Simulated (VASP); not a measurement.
# YTiO3: structure and properties in VASP, part 3 of 7

Aim: relax YTiO3 with r2SCAN, compute its properties on that cell and hold them against experiment. The start is a cell from a database of measured crystal structures.

VASP 6.6.1, plane waves and PAW; the level of theory is named at each step.

Still holding for the runs below: This run has no spin polarisation, although Ti can carry a moment.

So far. Step 2 (Full relaxation (r2SCAN)): It ends with a largest force of 0.008 eV/Å and a pressure of -0.01 GPa. The volume lies -0.9 % from that of the database's start, which holds the thermal and zero-point expansion of its experiment. Step 3 (Single point with fields (r2SCAN)): In this run the pressure is -0.01 GPa, small enough to go on.

### 4. Band structure (r2SCAN)

Level of this step: r2SCAN, no spin polarisation; plane waves and PAW (Y_sv, Ti_sv, O) (VASP).

Levels along the symmetry lines show where the bands peak and cross; KPOINTS_OPT computes them in the converged potential.

Input file INCAR:

```
SYSTEM = YTiO3
PREC = Accurate
ENCUT = 520
EDIFF = 1E-06
NELM = 100
ISMEAR = 0
SIGMA = 0.05
LREAL = .FALSE.
ALGO = Normal
METAGGA = R2SCAN
LASPH = .TRUE.
NBANDS = 126
LORBIT = 11
LWAVE = .FALSE.
LCHARG = .FALSE.
KPAR = 8
```

Input file POSCAR:

```
YTiO3
1.0
    5.6560818212      0.0000000000      0.0000000000
    0.0000000000      7.6276698289      0.0000000000
    0.0000000000      0.0000000000      5.3042975523
Y Ti O
4 4 12
Direct
    0.0736439628      0.2500000000      0.9804170604
    0.4263560372      0.7500000000      0.4804170604
    0.5736439628      0.2500000000      0.5195829396
    0.9263560372      0.7500000000      0.0195829396
    0.5000000000      0.0000000000      0.0000000000
    0.0000000000      0.0000000000      0.5000000000
    0.0000000000      0.5000000000      0.5000000000
    0.5000000000      0.5000000000      0.0000000000
    0.4624228370      0.2500000000      0.1111605575
    0.0375771630      0.7500000000      0.6111605575
    0.9624228370      0.2500000000      0.3888394425
    0.5375771630      0.7500000000      0.8888394425
    0.3018399079      0.0570166508      0.6897444605
    0.1981600921      0.9429833492      0.1897444605
    0.8018399079      0.4429833492      0.8102555395
    0.6981600921      0.5570166508      0.3102555395
    0.6981600921      0.9429833492      0.3102555395
    0.8018399079      0.0570166508      0.8102555395
    0.1981600921      0.5570166508      0.1897444605
    0.3018399079      0.4429833492      0.6897444605
```

Input file KPOINTS:

```
Automatic mesh
0
Gamma
5 4 5
0 0 0
```

Input file KPOINTS_OPT:

```
Line mode
12
Line-mode
Reciprocal
  0.00000000   0.00000000   0.00000000 GAMMA
  0.00000000   0.00000000   0.50000000 X

  0.00000000   0.00000000   0.50000000 X
  0.50000000   0.00000000   0.50000000 S

  0.50000000   0.00000000   0.50000000 S
  0.50000000   0.00000000   0.00000000 Y

  0.50000000   0.00000000   0.00000000 Y
  0.00000000   0.00000000   0.00000000 GAMMA

  0.00000000   0.00000000   0.00000000 GAMMA
  0.00000000   0.50000000   0.00000000 Z

  0.00000000   0.50000000   0.00000000 Z
  0.00000000   0.50000000   0.50000000 U

  0.00000000   0.50000000   0.50000000 U
  0.50000000   0.50000000   0.50000000 R

  0.50000000   0.50000000   0.50000000 R
  0.50000000   0.50000000   0.00000000 T

  0.50000000   0.50000000   0.00000000 T
  0.00000000   0.50000000   0.00000000 Z

  0.50000000   0.00000000   0.00000000 Y
  0.50000000   0.50000000   0.00000000 T

  0.00000000   0.50000000   0.50000000 U
  0.00000000   0.00000000   0.50000000 X

  0.50000000   0.00000000   0.50000000 S
  0.50000000   0.50000000   0.50000000 R
```

Potentials, in the order of the species: Y_sv, Ti_sv and O (PBE family, release 64).

Started as:

```console
$ mpirun -np 8 vasp_std
```

What it wrote:

```text
[banner, memory and clock lines left out]
running    8 mpi-ranks, on    1 nodes
 distrk:  each k-point on    1 cores,    8 groups
 distr:  one band on    1 cores,    1 groups

 POSCAR found type information on POSCAR Y TiO
 POSCAR found :  3 types and      20 ions
 [... a notice as in an earlier step ...]

 [... a notice as in an earlier step ...]

 [... a notice as in an earlier step ...]

 LDA part: xc-table for (None), standard interpolation
 POSCAR, INCAR and KPOINTS ok, starting setup
 FFT: planning ... GRIDC
 FFT: planning ... GRID_SOFT
 FFT: planning ... GRID
 WAVECAR not read
 entering main loop
       N       E                     dE             d eps       ncg     rms          rms(c)
DAV:   1     0.192479107725E+04    0.19248E+04   -0.78187E+04  6844   0.150E+03
DAV:   2    -0.237789780957E+02   -0.19486E+04   -0.17853E+04  6900   0.459E+02
DAV:   3    -0.332153758131E+03   -0.30837E+03   -0.29705E+03  7774   0.176E+02
[... 10 lines left out ...]
DAV:  14    -0.274867044445E+03   -0.16699E-05   -0.64786E-06  7936   0.101E-02    0.871E-03
DAV:  15    -0.274867046831E+03   -0.23857E-05   -0.34090E-06  6360   0.797E-03    0.375E-03
DAV:  16    -0.274867046741E+03    0.89984E-07   -0.45798E-07  3888   0.398E-03
   1 F= -.27486705E+03 E0= -.27485790E+03  d E =-.182887E-01
 Start KPOINTS_OPT (optional k-point list driver)
k-point batch [1-27\144]
       N       E                     dE             ncg
DAV:   1     0.518486434039E+04   -0.69684E+05     6884
DAV:   2    -0.447962161949E+05   -0.49981E+05     6900
DAV:   3    -0.523247619956E+05   -0.75285E+04     7776
DAV:   4    -0.530659400596E+05   -0.74118E+03     9624
DAV:   5    -0.531108541380E+05   -0.44914E+02    10184
DAV:   6    -0.531119773202E+05   -0.11232E+01     9472
DAV:   7    -0.531120073739E+05   -0.30054E-01     9816
DAV:   8    -0.531120079592E+05   -0.58533E-03     9552
DAV:   9    -0.531120079752E+05   -0.15973E-04     7960
DAV:  10    -0.531120079757E+05   -0.50585E-06     5384
[...]
k-point batch [136-144\144]
       N       E                     dE             ncg
DAV:   1     0.649930303395E+05   -0.37069E+05     2292
DAV:   2     0.483078889233E+05   -0.16685E+05     2292
DAV:   3     0.458139271669E+05   -0.24940E+04     2634
DAV:   4     0.455738318186E+05   -0.24010E+03     3240
DAV:   5     0.455586314995E+05   -0.15200E+02     3456
DAV:   6     0.455583299105E+05   -0.30159E+00     3168
DAV:   7     0.455583225174E+05   -0.73932E-02     3376
DAV:   8     0.455583223809E+05   -0.13646E-03     3144
DAV:   9     0.455583223769E+05   -0.39739E-05     2610
DAV:  10     0.455583223768E+05   -0.16986E-06     1840
```

The job ended after 14 min (8 MPI ranks of Intel Xeon 6975P-C (Granite Rapids), shared host; peak memory 9.5 GiB; 1.8 h of CPU time).

OUTCAR, selected parts (step 4):

```text
 Found     27 irreducible k-points:

   k-points           NKPTS =     27   k-points in BZ     NKDIM =     27   number of bands    NBANDS=    126

   NELECT =     164.0000    total number of electrons

 E-fermi :   8.1742

 k-point     1 :       0.0000    0.0000    0.0000
  band No.  band energies     occupation
    ...
     80       3.6456      2.00000
     81       7.5574      2.00000
     82       7.7261      2.00000
     83       7.7429      2.00000
     84       8.1233      1.85005
     85       8.3434      0.00000
     86       8.7235      0.00000
     87       8.8967      0.00000
     88       9.0292      0.00000
     89       9.0579      0.00000
    ...

 k-point     2 :       0.2000    0.0000    0.0000
  band No.  band energies     occupation
    ...
     79       3.3976      2.00000
     80       3.5683      2.00000
     81       7.7193      2.00000
     82       7.8797      2.00000
     83       7.9616      2.00000
     84       8.2595      0.01582
     85       8.4130      0.00000
     86       8.6531      0.00000
     87       8.9107      0.00000
     88       8.9612      0.00000
    ...

  Total        0.0363382     -0.1202051      0.0470515      0.0000000      0.0000000      0.0000000
  in kB        0.2544124     -0.8415854      0.3294188      0.0000000      0.0000000      0.0000000
  external PRESSURE =      -0.0859180 kB  Pullay stress =       0.0000000 kB

 POSITION                                       TOTAL-FORCE (eV/Angst)
 -----------------------------------------------------------------------------------
      0.41654      1.90692      5.20042        -0.003906     -0.000000      0.006582
      2.41150      5.72075      2.54828         0.003906     -0.000000      0.006582
      3.24458      1.90692      2.75602        -0.003906     -0.000000     -0.006582
      5.23955      5.72075      0.10387         0.003906     -0.000000     -0.006582
      2.82804      0.00000      0.00000         0.000000     -0.000000      0.000000
      0.00000      0.00000      2.65215         0.000000     -0.000000      0.000000
      0.00000      3.81383      2.65215         0.000000     -0.000000      0.000000
      2.82804      3.81383      0.00000         0.000000     -0.000000      0.000000
      2.61550      1.90692      0.58963        -0.000718     -0.000000     -0.002504
      0.21254      5.72075      3.24178         0.000718     -0.000000     -0.002504
      5.44354      1.90692      2.06252        -0.000718     -0.000000      0.002504
      3.04058      5.72075      4.71467         0.000718     -0.000000      0.002504
      1.70723      0.43490      3.65861         0.001470      0.001159      0.000101
      1.12081      7.19277      1.00646        -0.001470     -0.001159      0.000101
      4.53527      3.37893      4.29784         0.001470     -0.001159     -0.000101
      3.94885      4.24874      1.64569        -0.001470      0.001159     -0.000101
      3.94885      7.19277      1.64569        -0.001470     -0.001159     -0.000101
      4.53527      0.43490      4.29784         0.001470      0.001159     -0.000101
      1.12081      4.24874      1.00646        -0.001470      0.001159      0.000101
      1.70723      3.37893      3.65861         0.001470     -0.001159      0.000101
 -----------------------------------------------------------------------------------
    total drift:                               -0.000000      0.000000      0.000000

  FREE ENERGIE OF THE ION-ELECTRON SYSTEM (eV)
  ---------------------------------------------------
  free  energy   TOTEN  =      -274.8670467411 eV

  energy  without entropy=     -274.8487580416  energy(sigma->0) =     -274.85790239

[... 9 parts as in an earlier step ...]

[... 5 further parts left out ...]
```

This step gave:

- bands: 126
- pressure: -0.008592 GPa

Electronic bands along the path, in eV, zero at the Fermi level; # counts the bands kept, so #1 is VASP's band 45:

```csv
point,#35,#36,#37,#38,#39,#40,#41,#42
Γ,-4.66,-4.53,-0.62,-0.45,-0.43,-0.05,0.17,0.55
0.55 of the way,-4.87,-4.69,-0.41,-0.29,-0.15,0.16,0.29,0.47
X,-4.92,-4.92,0.00,0.00,0.05,0.05,0.35,0.35
0.55 of the way,-4.94,-4.94,-0.24,-0.24,0.05,0.05,0.41,0.41
S,-4.87,-4.87,-0.39,-0.39,0.03,0.03,0.44,0.44
0.55 of the way,-4.95,-4.95,-0.25,-0.25,0.16,0.16,0.44,0.44
Y,-4.85,-4.85,-0.01,-0.01,0.27,0.27,0.32,0.32
0.55 of the way,-4.80,-4.63,-0.42,-0.25,-0.16,0.13,0.26,0.45
Γ,-4.66,-4.53,-0.62,-0.45,-0.43,-0.05,0.17,0.55
0.55 of the way,-4.74,-4.70,-0.48,-0.39,-0.26,-0.02,0.16,0.51
Z,-4.76,-4.76,-0.36,-0.36,0.02,0.02,0.16,0.16
0.55 of the way,-4.88,-4.88,-0.22,-0.22,0.21,0.21,0.38,0.38
U,-4.95,-4.95,0.00,0.00,0.26,0.26,0.46,0.46
0.55 of the way,-4.98,-4.98,0.00,0.00,0.07,0.07,0.57,0.57
R,-5.05,-5.05,-0.04,-0.04,-0.04,-0.04,0.60,0.60
0.55 of the way,-4.99,-4.99,0.09,0.09,0.09,0.09,0.65,0.65
T,-4.93,-4.93,0.30,0.30,0.30,0.30,0.54,0.54
0.55 of the way,-4.84,-4.84,-0.08,-0.08,0.14,0.14,0.22,0.22
Z,-4.76,-4.76,-0.36,-0.36,0.02,0.02,0.16,0.16
jump to Y,-4.85,-4.85,-0.01,-0.01,0.27,0.27,0.32,0.32
0.55 of the way,-4.87,-4.87,0.09,0.09,0.34,0.34,0.42,0.42
T,-4.93,-4.93,0.30,0.30,0.30,0.30,0.54,0.54
jump to U,-4.95,-4.95,0.00,0.00,0.26,0.26,0.46,0.46
0.45 of the way,-4.92,-4.92,0.00,0.00,0.14,0.14,0.44,0.44
X,-4.92,-4.92,0.00,0.00,0.05,0.05,0.35,0.35
jump to S,-4.87,-4.87,-0.39,-0.39,0.03,0.03,0.44,0.44
```

Of the projections kept (Y, Ti, O), the largest for each band there; the rest of the weight can lie on other orbitals:

```
point     #35     #36      #37      #38      #39      #40      #41      #42
    Γ  O 0.91  O 0.94  Ti 0.89  Ti 0.91  Ti 0.91  Ti 0.97  Ti 0.81  Ti 0.89
    X  O 0.89  O 0.89  Ti 0.79  Ti 0.79  Ti 0.74  Ti 0.74  Ti 0.90  Ti 0.90
    S  O 0.92  O 0.92  Ti 0.93  Ti 0.93  Ti 0.73  Ti 0.73  Ti 0.86  Ti 0.86
    Y  O 0.87  O 0.87  Ti 0.82  Ti 0.82  Ti 0.86  Ti 0.86  Ti 0.75  Ti 0.75
    Γ  O 0.91  O 0.94  Ti 0.89  Ti 0.91  Ti 0.91  Ti 0.97  Ti 0.81  Ti 0.89
    Z  O 0.91  O 0.91  Ti 0.92  Ti 0.92  Ti 0.83  Ti 0.83  Ti 0.84  Ti 0.84
```

There is no gap at this level.

Of the bands kept, 4 cross the Fermi level on this path.

### 5. Density of states (r2SCAN)

A density of states needs more k-points than a total energy; ISMEAR = -5 takes tetrahedra, and LORBIT projects the states on the PAW spheres. The mesh is finer than in the run before.

Changes to INCAR since step 4:

```diff
@@ -5,3 +5,3 @@
 NELM = 100
-ISMEAR = 0
+ISMEAR = -5
 SIGMA = 0.05
@@ -16 +16,2 @@
 KPAR = 8
+NEDOS = 2001
```

POSCAR is that of step 4.

Input file KPOINTS:

```
Automatic mesh
0
Gamma
7 5 8
0 0 0
```

Started as:

```console
$ mpirun -np 8 vasp_std
```

What it wrote:

```text
[... set-up lines as in an earlier step ...]
 entering main loop
       N       E                     dE             d eps       ncg     rms          rms(c)
DAV:   1     0.192449110459E+04    0.19245E+04   -0.78172E+04 15208   0.150E+03
DAV:   2    -0.235395548483E+02   -0.19480E+04   -0.17832E+04 15344   0.459E+02
DAV:   3    -0.331994700528E+03   -0.30846E+03   -0.29700E+03 17298   0.176E+02
[... 4 lines left out ...]
DAV:   8    -0.274846305704E+03   -0.17029E+00   -0.27206E+00 20912   0.607E+00    0.548E+00
DAV:   9    -0.274863038441E+03   -0.16733E-01   -0.26261E-01 19368   0.173E+00    0.165E+00
DAV:  10    -0.274855638610E+03    0.73998E-02   -0.37346E-02 18864   0.744E-01    0.387E-01
[... 3 lines left out ...]
DAV:  14    -0.274856233722E+03   -0.10799E-05   -0.89552E-06 19192   0.131E-02    0.957E-03
DAV:  15    -0.274856231164E+03    0.25581E-05   -0.40596E-06 14248   0.770E-03    0.289E-03
DAV:  16    -0.274856230924E+03    0.23994E-06   -0.38972E-07  8640   0.284E-03
   1 F= -.27485623E+03 E0= -.27485623E+03  d E =0.000000E+00
 -----------------------------------------------------------------------------
|                                                                             |
|           W    W    AA    RRRRR   N    N  II  N    N   GGGG   !!!           |
|           W    W   A  A   R    R  NN   N  II  NN   N  G    G  !!!           |
|           W    W  A    A  R    R  N N  N  II  N N  N  G       !!!           |
|           W WW W  AAAAAA  RRRRR   N  N N  II  N  N N  G  GGG   !            |
|           WW  WW  A    A  R   R   N   NN  II  N   NN  G    G                |
|           W    W  A    A  R    R  N    N  II  N    N   GGGG   !!!           |
|                                                                             |
|     Tetrahedron method does not include variations of the Fermi             |
|     occupations, so forces and stress will be inaccurate. We suggest        |
|     using a different smearing scheme ISMEAR = 1 or 2 for metals in         |
|     relaxations.                                                            |
|                                                                             |
 -----------------------------------------------------------------------------
```

Wall time 7.1 min (8 MPI ranks); peak memory 9.7 GiB; 56 min of CPU time.

From OUTCAR (step 5):

```text
   k-points           NKPTS =     60   k-points in BZ     NKDIM =     60   number of bands    NBANDS=    126

   NELECT =     164.0000    total number of electrons

 E-fermi :   8.1703

 k-point     1 :       0.0000    0.0000    0.0000
  band No.  band energies     occupation
    ...
     80       3.6477      2.00000
     81       7.5594      2.00000
     82       7.7275      2.00000
     83       7.7428      2.00000
     84       8.1245      2.03863
     85       8.3453      0.00000
     86       8.7260      0.00000
     87       8.9006      0.00000
     88       9.0338      0.00000
     89       9.0589      0.00000
    ...

  Total       -0.3767875      0.2020644      0.1085847      0.0000000      0.0000000      0.0000000
  in kB       -2.6379804      1.4147017      0.7602276      0.0000000      0.0000000      0.0000000
  external PRESSURE =      -0.1543504 kB  Pullay stress =       0.0000000 kB

 POSITION                                       TOTAL-FORCE (eV/Angst)
 -----------------------------------------------------------------------------------
      0.41654      1.90692      5.20042         0.004895     -0.000000      0.034054
      2.41150      5.72075      2.54828        -0.004895     -0.000000      0.034054
      3.24458      1.90692      2.75602         0.004895      0.000000     -0.034054
      5.23955      5.72075      0.10387        -0.004895      0.000000     -0.034054
      2.82804      0.00000      0.00000         0.000000      0.000000     -0.000000
      0.00000      0.00000      2.65215         0.000000      0.000000     -0.000000
      0.00000      3.81383      2.65215         0.000000      0.000000     -0.000000
      2.82804      3.81383      0.00000         0.000000      0.000000     -0.000000
      2.61550      1.90692      0.58963         0.004718      0.000000     -0.010467
      0.21254      5.72075      3.24178        -0.004718     -0.000000     -0.010467
      5.44354      1.90692      2.06252         0.004718      0.000000      0.010467
      3.04058      5.72075      4.71467        -0.004718      0.000000      0.010467
      1.70723      0.43490      3.65861         0.001133     -0.000804     -0.006594
      1.12081      7.19277      1.00646        -0.001133      0.000804     -0.006594
      4.53527      3.37893      4.29784         0.001133      0.000804      0.006594
      3.94885      4.24874      1.64569        -0.001133     -0.000804      0.006594
      3.94885      7.19277      1.64569        -0.001133      0.000804      0.006594
      4.53527      0.43490      4.29784         0.001133     -0.000804      0.006594
      1.12081      4.24874      1.00646        -0.001133     -0.000804     -0.006594
      1.70723      3.37893      3.65861         0.001133      0.000804     -0.006594
 -----------------------------------------------------------------------------------
    total drift:                               -0.000000      0.000000      0.000000

  FREE ENERGIE OF THE ION-ELECTRON SYSTEM (eV)
  ---------------------------------------------------
  free  energy   TOTEN  =      -274.8562309243 eV

  energy  without entropy=     -274.8562309243  energy(sigma->0) =     -274.85623092

[... 7 parts as in an earlier step ...]

[... 9 further parts left out ...]
```

With tetrahedra the forces and stress of a metal are not exact derivatives of the energy.

This step gave:

* irreducible k-points: 60
* free energy (TOTEN): -274.8562 eV
* Fermi energy: 8.170 eV
* pressure: -0.01544 GPa
* DOS at the Fermi level: 10.68 states/eV/cell

The density of states has structure finer than the step of the table below, so its rows give means over 0.5 eV, whole bins alone (the curve runs from -12.0 to 0.79 eV). Peaks (eV: height): total -8.15: 25.1, -6.97: 26.8, -5.32: 24.9, -5.01: 28.4; Ti d -7.60: 2.85, 0.09: 12.9, 0.48: 10.9; O p -7.21: 13.1, -6.97: 14.8, -5.25: 16.7, -5.01: 19.7; Y d -8.15: 1.17, -7.21: 1.15, -6.97: 1.56, 0.09: 1.39; Y p -7.68: 0.918, -6.97: 0.799, -5.25: 0.861, -4.93: 1.02.

States under -12.0 eV and over 0.8 eV are left out. The density of states by energy, zero at the Fermi level; means over each step; 7 of 9 lines; values in states/eV/cell:

```csv
energy (eV),total,Ti d,O p,Y d,Y p,Ti p,O s
-9.0,7.3e-4,5.7e-5,3.2e-4,2.8e-5,2.3e-6,0,0
-8.5,6.58,0.443,3.15,0.319,0.0867,0.0543,0.0145
-8.0,16.9,1.20,8.38,0.791,0.406,0.205,0.0503
-7.5,20.5,2.23,10.7,0.829,0.730,0.358,0.0420
-7.0,22.8,1.89,12.6,1.24,0.690,0.580,0.0435
-6.5,17.6,1.18,10.2,0.961,0.482,0.298,0.0478
-6.0,16.5,0.646,10.1,0.848,0.401,0.235,0.0538
-5.5,20.4,0.508,13.4,0.853,0.581,0.247,0.0406
-5.0,21.5,0.366,14.9,0.492,0.737,0.248,0.0257
-4.5,1.13,0.0125,0.819,0.0161,0.0319,0.0134,0.00105
-4.0,0,0,0,0,0,0,0
-3.5,0,0,0,0,0,0,0
-3.0,0,0,0,0,0,0,0
-2.5,0,0,0,0,0,0,0
-2.0,0,0,0,0,0,0,0
-1.5,0,0,0,0,0,0,0
-1.0,0,0,0,0,0,0,0
-0.5,2.57,1.89,0.109,0.139,0.0104,0.00211,0.00389
0.0,13.5,9.43,0.930,0.961,0.0929,0.0204,0.0274
0.5,14.7,10.9,1.17,0.687,0.0684,0.0269,0.0310
```

The finer mesh and the other smearing move the Fermi level by -0.00 eV from the 5×4×5 run, a small shift, which tests the Fermi level alone. Of the states within 0.3 eV of the Fermi level, the largest shares in the PAW spheres are Ti d 70 %, Y d 7 % and O p 7 %. The rest lies in smaller channels or between the spheres.

### Going back: an open shell run without spin

The main run discussed here is shown in another part, not in this one.

The ground-state single point of YTiO3 at r2SCAN, like the other runs here, doesn't set ISPIN = 2, so both spins are forced to be alike. But each Ti is trivalent here and keeps one d electron. Without moments those electrons fill bands in part here, and the cell comes out metallic. VASP doesn't warn of that.

Below, "first run" is the ground-state single point of YTiO3 at r2SCAN, whose input and log are not printed here. The reruns are single points on the same cell, with spin, from two arrangements of starting moments. Changes from the first run's INCAR to the last run's:

```diff
-NELM = 100
+NELM = 400
-NBANDS = 102
+NBANDS = 112
-LELF = .TRUE.
+ISPIN = 2
+LMAXMIX = 4
+MAGMOM = 0 0 0 0 1 1 1 1 0 0 0 0 0 0 0 0 0 0 0 0
```

The runs side by side:

| run | ISPIN | energy less the first run's (meV/Ti) | largest moment on Ti (μB) | gap (eV) | wall time |
| --- | --- | --- | --- | --- | --- |
| first run | 1 | 0 | 0.00 | none | 3.1 min on 8 ranks |
| the same again | 1 | 0 | 0.00 | none | 4.3 min on 8 ranks |
| antiparallel start | 2 | -134 | 0.64 | 0.27 | 25 min on 8 ranks |
| parallel start | 2 | -183 | 0.82 | none | 14 min on 8 ranks |

The first run was on 8 MPI ranks of Intel Xeon 6975P-C (Granite Rapids), shared host. The later ones used another build of VASP 6.6.1, on AMD EPYC (Zen 3 and Zen 4) in virtual machines on shared hosts, so their times compare only roughly.

With moments the cell lies 183 meV lower for each Ti, so the first run's state isn't the ground state at this level. The lowest state still has no gap, as is common for a semilocal functional, which spreads d electrons too much. So both starts were also run with a picked Hubbard U of 3 eV on Ti 3d (38 min on 8 ranks, 2 runs). The parallel start then ends lowest, with 0.87 μB on Ti and a gap of 1.77 eV. So the metal above is a result of this level without spin or U, and no sure property of the material. Only these two arrangements were tried, and the structure wasn't relaxed with spin. All other results above describe the state without moments.

(Continued in part 4 of 7.)

[Lines on the potential files, build, host, timing and source positions are cut from VASP's logs without a mark.]

[Logs are printed without paths, hosts, clocks, repeated set-up lines and the standing remarks that a program may print on its own settings, such as how far it seeks lower states.]

[Hosts, paths, dates, database ids (printed as entryN), source tags and the programs' standing remarks are cut or masked in the printed files.]

[In band tables of VASP the shares of atoms and orbitals are scaled to a sum of 1 inside the atoms' spheres.]
